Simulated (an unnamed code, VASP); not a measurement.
# AlAs in two plane-wave programs, part 3 of 3

Wanted: the spread between two codes on one cell, functional and k mesh. The cell is taken from a series of runs on this material, whose earlier steps may have relaxed, scaled, displaced or heated it; both programs get it as it stands.

VASP 6.6.1 and the unnamed code.

So far: Set-up; the unnamed code: zone-centre phonons, PBEsol, pair 1; VASP: zone-centre phonons, PBEsol, pair 1; Comparison; Other set-ups.

## Step 6: VASP: zone-centre phonons, PBEsol, pair 2

Level of this step: PBEsol; plane waves and PAW (Al, As) (VASP).

Second derivatives magnify differences that forces hide, and they need a tight electronic threshold.

File INCAR:

```
SYSTEM = AlAs
PREC = Accurate
ENCUT = 500
EDIFF = 1E-08
NELM = 120
ISMEAR = 0
SIGMA = 0.01
LREAL = .FALSE.
ALGO = Normal
GGA = PS
NBANDS = 10
LORBIT = 11
LWAVE = .FALSE.
LCHARG = .FALSE.
ISIF = 2
LDIPOL = .TRUE.
IDIPOL = 3
DIPOL = 0.5 0.5 0.405
LVHAR = .TRUE.
IBRION = 8
LASPH = .TRUE.
GGA_COMPAT = .FALSE.
EFERMI = MIDGAP
NELMDL = -8
KPAR = 2
```

File POSCAR:

```
AlAs
1.0
    4.0264185226      0.0000000000      0.0000000000
   -2.0132092613      3.6264599560      0.0000000000
    0.0000000000      0.0000000000     24.7000000000
Al As
1 1
Direct
    0.3353237259      0.6706474518      0.4116617129
    0.6646762741      0.3293525482      0.3980548863
```

File KPOINTS:

```
Automatic mesh
0
Gamma
9 9 1
0 0 0
```

PAW data sets: Al and As (PBE family, release 64).

Command:

```bash
mpirun -np 2 vasp_std
```

Numbers of over 12 decimals in the logs are rounded to 6 here.

The log of the run:

```text
[banner, memory and clock lines left out]
running    2 mpi-ranks, on    1 nodes
[...]
[... a notice as in an earlier step ...]

 LDA part: xc-table for (Slater+PW92), standard interpolation
 POSCAR, INCAR and KPOINTS ok, starting setup
[...]
entering main loop
       N       E                     dE             d eps       ncg     rms          rms(c)
DAV:   1     0.424414563557E+02    0.42441E+02   -0.20776E+03   500   0.468E+02
DAV:   2    -0.431074151278E+01   -0.46752E+02   -0.42321E+02   742   0.748E+01
DAV:   3    -0.922504882117E+01   -0.49143E+01   -0.49061E+01   644   0.320E+01
DAV:   4    -0.937386350590E+01   -0.14881E+00   -0.14879E+00   838   0.681E+00
[...]
DAV:  26    -0.887510076585E+01   -0.43292E-07   -0.21979E-11   758   0.633E-05    0.365E-05
DAV:  27    -0.887510078695E+01   -0.21106E-07    0.44501E-11   574   0.471E-05    0.106E-05
DAV:  28    -0.887510079095E+01   -0.40033E-08    0.21446E-10   694   0.294E-05
   1 F= -.88751008E+01 E0= -.88751008E+01  d E =0.000000E+00
[...]
RMM:  12    -0.462760695260E-01   -0.15131E-07    0.23484E-08  1013   0.674E-05    0.648E-06
RMM:  13    -0.462760352239E-01    0.34302E-07    0.18112E-08  1041   0.498E-05    0.476E-06
RMM:  14    -0.462760404569E-01   -0.52329E-08    0.23275E-08  1039   0.462E-05    0.160E-06
 first order change of Fermi-energy  -0.10387E-02
 force on displaced ion       2 direction 2 :   0.000 -11.133  -0.095
 Linear response progress:
  Degree of freedom:   6/  6
       N       E                     dE             d eps       ncg     rms          rms(c)
RMM:   1    -0.579198389117E-01   -0.57920E-01    0.34858E-02  1202   0.902E-01
RMM:   2    -0.578547275593E-01    0.65111E-04   -0.57847E-04   940   0.148E-01    0.548E-02
RMM:   3    -0.575722481408E-01    0.28248E-03   -0.42150E-04   919   0.707E-02    0.259E-02
RMM:   4    -0.576266631538E-01   -0.54415E-04   -0.67288E-05   941   0.281E-02    0.148E-02
[...]
RMM:  19    -0.579543172087E-01   -0.19710E-06    0.20540E-08   993   0.419E-05    0.142E-06
RMM:  20    -0.579543628199E-01   -0.45611E-07    0.50986E-08   957   0.403E-05    0.271E-07
RMM:  21    -0.579543716730E-01   -0.88531E-08    0.62181E-08   926   0.396E-05    0.323E-07
 first order change of Fermi-energy  -0.33447E+00
 force on displaced ion       2 direction 3 :   0.000  -0.089  -4.320
 Linear response finished
```

Parts of OUTCAR (step 6):

```text
  Total       -0.5413985     -1.7877076      0.0002726      0.0000000      0.0012288      0.0000000
  in kB       -2.4050765     -7.9416055      0.0012111      0.0000000      0.0054588      0.0000000
  external PRESSURE =      -3.4484903 kB  Pullay stress =       0.0000000 kB

 POSITION                                       TOTAL-FORCE (eV/Angst)
 -----------------------------------------------------------------------------------
     -0.00000      2.43208     10.16804        -0.000000      0.003750      0.004618
      2.01321      1.19438      9.83196         0.000000     -0.003750     -0.004618
 -----------------------------------------------------------------------------------
    total drift:                               -0.000000      0.000012     -0.000046

[... 1 part as in an earlier step ...]

[... 1 further part left out ...]
```

## Step 7: unnamed code: zone-centre phonons, PBEsol, pair 2

The same cell, functional and mesh now go to the unnamed code, which takes its cutoff from its data sets.

The cell is taken from a series of runs on this material, whose earlier steps may have relaxed, scaled, displaced or heated it; both programs get it as it stands.

File input.yaml:

```yaml
crystal:
  lattice:
    - [4.0264185226, 0.0, 0.0]
    - [-2.0132092613, 3.626459956, 0.0]
    - [0.0, 0.0, 24.7]
  atoms:
    - { symbol: Al, position: [0.3353237259, 0.6706474518, 0.4116617129] }
    - { symbol: As, position: [0.6646762741, 0.3293525482, 0.3980548863] }
  periodic: [true, true, false]
kpoints:
  mp_grid: { grid: [9, 9, 1] }
hamiltonian:
  xc: pbesol
  pseudopotentials: { kind: paw, paw: { folder: soft_1 }, xc_functional: pbe }
scf:
  occupations: { method: fixed }
output:
  eigenvalues: true
phonons:
  method: dfpt
```

Command:

```bash
dft run input.yaml --threads 4 --pin off --max-ram 16384MiB --backend cpu --events-out ev --progress --plain --runs-dir out
```

The log of the run:

```text
[...]
Crystal: 2 atoms, lattice volume = 360.661 Å³
Basis set: ecut = 420 eV, 6989 PW (Γ), exchange–correlation on 60×60×360 points (8 copies of the dense FFT grid, shifted against one another)
Bands: 13, of which v1, the nominal top of the filled ones, is band 9 counted from 1 (8 counted from 0)
Symmetry: 2 space group operations
k-points: 25 of 81 (time reversal used)
[...]
k-point 2: bands = [... 5 lower, -15.8144, -8.5614, -6.6814, -6.3451, -2.5442, -1.4057 (-1.4056°), -0.3181, 0.0776]
  k-point 24: bands = [... 5 lower, -15.2315, -9.8115, -7.8150, -5.8436, -2.4110, -1.0533, -0.6791, 0.6433]
  ° read free of the cell's end (the report's vacuum.weakly_bound_levels)
[...]
ASR residual: 3.171e-5 → 0.000e0 eV/Å²; symmetrization residual: 2.111e-6 eV/Å²
  ASR residual per site (eV/Å²): 1.62e-5 3.17e-5
  Γ frequencies (cm⁻¹): 0.00 0.00 0.00 101.21 387.89 393.88
[...]
[key lines of the parts left out:]
SCF converged after 11 iterations
Free energy (F): -5337.258620 eV
Fermi energy:    -5.262514 eV
```

The job ended after 21 s (4 threads of Arm Neoverse V1, shared host; peak memory 0.96 GiB).

## Step 8: Differences

What differs besides the data sets and the points named for the pairs above, as far as they apply: the data sets hold 18 valence electrons in the unnamed code (on its PAW soft_1 files) and 8 in VASP. Total energies have different zeros and are not compared.

Compared:

```tsv
quantity	unnamed code	VASP	difference
frequency 1 of the sorted lists (cm⁻¹)	0.0	-129.6	+129.6
```

That frequency is where the two lists differ most. Here are all the zone-centre modes by rising frequency (cm⁻¹; imaginary ones negative). Three are rigid translations and should lie at zero:

```tsv
program	modes
unnamed code	0.0, 0.0, 0.0, 101.2, 387.9, 393.9
VASP	-129.6, 0.0, 0.0, 134.2, 390.6, 396.5
```

Not compared: the zone-centre modes one by one (VASP has an acoustic mode far from zero). Where the cell holds vacuum, a pressure given here is an average over it and none of the material.

## Step 9: unnamed code: zone-centre phonons, PBEsol, pair 3

Second derivatives magnify differences that forces hide, and they need a tight electronic threshold.

The cell is taken from a series of runs on this material, whose earlier steps may have relaxed, scaled, displaced or heated it; both programs get it as it stands.

input.yaml, the sections that differ from step 7:

```yaml
crystal:
  lattice:
    - [4.2277394486, 0.0, 0.0]
    - [-2.1138697243, 3.4869807268, 0.0]
    - [0.0, 0.0, 24.7]
  atoms:
    - { symbol: Al, position: [0.3306620053, 0.6613240105, 0.4112601755] }
    - { symbol: As, position: [0.6693379947, 0.3386759895, 0.3984564237] }
  periodic: [true, true, false]
# kpoints, hamiltonian, scf, output, phonons: as in step 7
```

The log of the run:

```text
[...]
Crystal: 2 atoms, lattice volume = 364.129 Å³
Basis set: ecut = 420 eV, 7075 PW (Γ), exchange–correlation on 60×60×360 points (8 copies of the dense FFT grid, shifted against one another)
Bands: 13, of which v1, the nominal top of the filled ones, is band 9 counted from 1 (8 counted from 0)
Symmetry: 2 space group operations
k-points: 25 of 81 (time reversal used)
[...]
k-point 2: bands = [... 5 lower, -15.7613, -8.3325, -6.7877, -6.6169, -3.0777, -1.3302 (-1.3302°), -0.1806, 0.2643]
  k-point 24: bands = [... 5 lower, -15.2988, -9.8359, -7.7382, -5.9173, -2.4168, -0.6436, -0.1882, 0.6793]
  ° read free of the cell's end (the report's vacuum.weakly_bound_levels)
[...]
ASR residual: 4.420e-5 → 0.000e0 eV/Å²; symmetrization residual: 1.684e-6 eV/Å²
  ASR residual per site (eV/Å²): 1.33e-5 4.42e-5
  Γ frequencies (cm⁻¹): 0.00 0.00 0.00 95.47 379.15 389.80
[...]
[key lines of the parts left out:]
SCF converged after 11 iterations
Free energy (F): -5337.239188 eV
Fermi energy:    -5.261176 eV
```

The job ended after 22 s (4 threads of Arm Neoverse V1, shared host; peak memory 0.98 GiB).

## Step 10: VASP: zone-centre phonons, PBEsol, pair 3

The same cell, functional and mesh now go to VASP, with its own data sets.

INCAR is that of step 6.

File POSCAR:

```
AlAs
1.0
    4.2277394486      0.0000000000      0.0000000000
   -2.1138697243      3.4869807268      0.0000000000
    0.0000000000      0.0000000000     24.7000000000
Al As
1 1
Direct
    0.3306620053      0.6613240105      0.4112601755
    0.6693379947      0.3386759895      0.3984564237
```

KPOINTS is that of step 6.

Command:

```bash
mpirun -np 2 vasp_std
```

The log of the run:

```text
[... set-up lines as in an earlier step ...]
 entering main loop
       N       E                     dE             d eps       ncg     rms          rms(c)
DAV:   1     0.406944816773E+02    0.40694E+02   -0.20338E+03   500   0.461E+02
DAV:   2    -0.422458380898E+01   -0.44919E+02   -0.40784E+02   694   0.765E+01
DAV:   3    -0.921087867630E+01   -0.49863E+01   -0.49389E+01   658   0.318E+01
DAV:   4    -0.934891304632E+01   -0.13803E+00   -0.13801E+00   802   0.663E+00
[...]
DAV:  26    -0.885653639200E+01   -0.35546E-07    0.88455E-11   792   0.559E-05    0.253E-05
DAV:  27    -0.885653641478E+01   -0.22786E-07   -0.12005E-11   586   0.493E-05    0.792E-06
DAV:  28    -0.885653641772E+01   -0.29356E-08    0.25357E-10   746   0.268E-05
   1 F= -.88565364E+01 E0= -.88565364E+01  d E =0.000000E+00
 Linear response reoptimize wavefunctions to high precision
DAV:   1    -0.885653642171E+01   -0.39952E-08    0.31877E-10   704   0.152E-05
DAV:   2    -0.885653642171E+01    0.45475E-12    0.35992E-10   802   0.136E-06
 Linear response DOF=           6
 Linear response progress:
[...]
RMM:  10    -0.457937479910E-01   -0.31605E-06   -0.28278E-10  1005   0.944E-05    0.258E-05
RMM:  11    -0.457937011270E-01    0.46864E-07    0.45146E-10  1007   0.472E-05    0.112E-05
RMM:  12    -0.457936938832E-01    0.72438E-08    0.49607E-10  1017   0.664E-05    0.832E-06
 first order change of Fermi-energy  -0.15336E-01
 force on displaced ion       2 direction 2 :  -0.000 -11.239   0.105
 Linear response progress:
  Degree of freedom:   6/  6
       N       E                     dE             d eps       ncg     rms          rms(c)
RMM:   1    -0.578184805981E-01   -0.57818E-01    0.35117E-02  1196   0.904E-01
RMM:   2    -0.577502355956E-01    0.68245E-04   -0.58473E-04   936   0.148E-01    0.542E-02
RMM:   3    -0.574743797588E-01    0.27586E-03   -0.40347E-04   915   0.694E-02    0.256E-02
RMM:   4    -0.575289037518E-01   -0.54524E-04   -0.68962E-05   940   0.282E-02    0.144E-02
[...]
RMM:  13    -0.578541729212E-01    0.15723E-05   -0.16836E-08  1051   0.314E-04    0.311E-05
RMM:  14    -0.578540316375E-01    0.14128E-06   -0.13677E-09  1049   0.823E-05    0.194E-05
RMM:  15    -0.578540387934E-01   -0.71559E-08    0.90571E-11  1028   0.599E-05    0.760E-06
 first order change of Fermi-energy  -0.34241E+00
 force on displaced ion       2 direction 3 :   0.000   0.102  -4.207
 Linear response finished
```

Hardware: 2 MPI ranks of AMD EPYC 9R45 (Zen 5), shared host.

OUTCAR, selected parts (step 10):

```text
  Total       -2.2163729     -0.7496908     -0.0001067      0.0000000     -0.0013935      0.0000000
  in kB       -9.7521124     -3.2986639     -0.0004695      0.0000000     -0.0061315      0.0000000
  external PRESSURE =      -4.3504153 kB  Pullay stress =       0.0000000 kB

 POSITION                                       TOTAL-FORCE (eV/Angst)
 -----------------------------------------------------------------------------------
      0.00000      2.30602     10.15813         0.000000     -0.004405      0.003544
      2.11387      1.18096      9.84187        -0.000000      0.004405     -0.003544
 -----------------------------------------------------------------------------------
    total drift:                                0.000000      0.000125      0.000049

[... 1 part as in an earlier step ...]

[... 1 further part left out ...]
```

## Step 11: Differences

What differs besides the data sets and the points named for the pairs above, as far as they apply: the data sets hold 18 valence electrons in the unnamed code (on its PAW soft_1 files) and 8 in VASP. Total energies have different zeros and are not compared.

Compared:

```tsv
quantity	unnamed code	VASP	difference
frequency 1 of the sorted lists (cm⁻¹)	0.0	-130.9	+130.9
```

That frequency is where the two lists differ most. Here are all the zone-centre modes by rising frequency (cm⁻¹; imaginary ones negative). Three are rigid translations and should lie at zero:

```tsv
program	modes
unnamed code	0.0, 0.0, 0.0, 95.5, 379.1, 389.8
VASP	-130.9, -0.1, 0.0, 131.7, 381.9, 392.4
```

Not compared: the zone-centre modes one by one (VASP has an acoustic mode far from zero). Where the cell holds vacuum, a pressure given here is an average over it and none of the material.

## Step 12: Results

- difference in frequency 1 of the sorted lists (zone-centre phonons, PBEsol, pair 1): 130 cm⁻¹
- difference in frequency 1 of the sorted lists (zone-centre phonons, PBEsol, pair 2): 130 cm⁻¹
- difference in frequency 1 of the sorted lists (zone-centre phonons, PBEsol, pair 3): 131 cm⁻¹

What this shows: The difference in frequency 1 of the sorted lists is 130 cm⁻¹ (zone-centre phonons, PBEsol, pair 1). The data sets hold unlike numbers of valence electrons (18 in the unnamed code and 8 in VASP), so part of the differences may come from the potentials. Zone-centre phonons, PBEsol, pair 1, VASP with the data sets Al and As_d and a cutoff of 600 eV: the difference in frequency 1 of the sorted lists goes from 130 to 182 cm⁻¹. What causes the difference of the zone-centre phonons, PBEsol, pair 2 pair stays open here. What causes the difference of the zone-centre phonons, PBEsol, pair 3 pair stays open here. 3 further pairs of this series are not shown here. How closely two codes agree says nothing of how well the functional describes the real material.

## Correction: the dipole correction in a response run

Step 3, named below, is in an earlier part.

The input of VASP's phonon run in step 10 combines linear response (IBRION = 8) with the dipole correction (LDIPOL). VASP doesn't warn of that, but in this version the combination can spoil the modes that move atoms along the normal. The modes show it: a free slab can be moved in any direction at no cost, so three of them must be zero, yet only two lie within 10 cm⁻¹ of zero.

The rerun leaves the dipole correction out. Changes to INCAR:

```diff
-LDIPOL = .TRUE.
-IDIPOL = 3
-DIPOL = 0.5 0.5 0.405
-LVHAR = .TRUE.
```

The runs of the test:

| run | LDIPOL |
| --- | --- |
| first run | on |
| rerun | off |
| finite displacements | on |

The modes in cm⁻¹, with imaginary ones negative and each column sorted, so that a row need not be the same vibration throughout:

| no. | first run | rerun | finite displacements | unnamed code, unchanged |
| --- | --- | --- | --- | --- |
| 1 | -130.9 | -0.1 | 0.0 | 0.0 |
| 2 | -0.1 | 0.0 | 0.0 | 0.0 |
| 3 | 0.0 | 0.0 | 0.0 | 0.0 |
| 4 | 131.7 | 93.3 | 94.0 | 95.5 |
| 5 | 381.9 | 381.8 | 381.9 | 379.1 |
| 6 | 392.4 | 392.4 | 392.5 | 389.8 |

Finite displacements (IBRION = 6) are an independent check, and do work with the dipole correction. Row by row, the rerun and that check differ by at most 0.7 cm⁻¹. The first run was on 2 MPI ranks of AMD EPYC 9R45 (Zen 5), shared host. The new runs used another build of VASP 6.6.1, on 2 MPI ranks of AMD EPYC (Zen 3) in a virtual machine, shared host.

The same test was made on these other runs of the study (modes are numbered from the lowest):

| run | quantity | first | rerun |
| --- | --- | --- | --- |
| PBEsol phonon run, Al + As, first cell vector 4.187 Å (step 3) | mode 1 (cm⁻¹) | -129.6 | 0.0 |
|  | mode 4 (cm⁻¹) | 134.3 | 99.0 |
| PBEsol phonon run, Al + As_d, first cell vector 4.187 Å | mode 1 (cm⁻¹) | -182.2 | -0.8 |
|  | mode 4 (cm⁻¹) | 253.2 | 101.4 |
| PBEsol phonon run, Al + As, first cell vector 4.026 Å (step 6) | mode 1 (cm⁻¹) | -129.6 | 0.0 |
|  | mode 4 (cm⁻¹) | 134.2 | 99.0 |

The run with the data sets Al and As_d had the dipole correction on too, so the difference in frequency given for it above doesn't measure what the data sets change. Row by row, its rerun and the unnamed code differ by at most 0.8 cm⁻¹.

Row by row, the first run and the rerun differ most at no. 1 (-130.9 against -0.1 cm⁻¹) and no. 4 (131.7 against 93.3 cm⁻¹). Row by row, the rerun and the unnamed code differ by at most 2.7 cm⁻¹. The new values replace the first ones. Whatever else rests on the first run is still printed as it gave it, and may be off too.

[Lines on the potential files, build, host, timing and source positions are cut from VASP's logs without a mark.]

[Logs are printed without paths, hosts, clocks, repeated set-up lines and the standing remarks that a program may print on its own settings, such as how far it seeks lower states.]

[Hosts, paths, dates, database ids (printed as entryN), source tags and the programs' standing remarks are cut or masked in the printed files.]

[VASP runs that did not converge can be left out without a line of their own.]
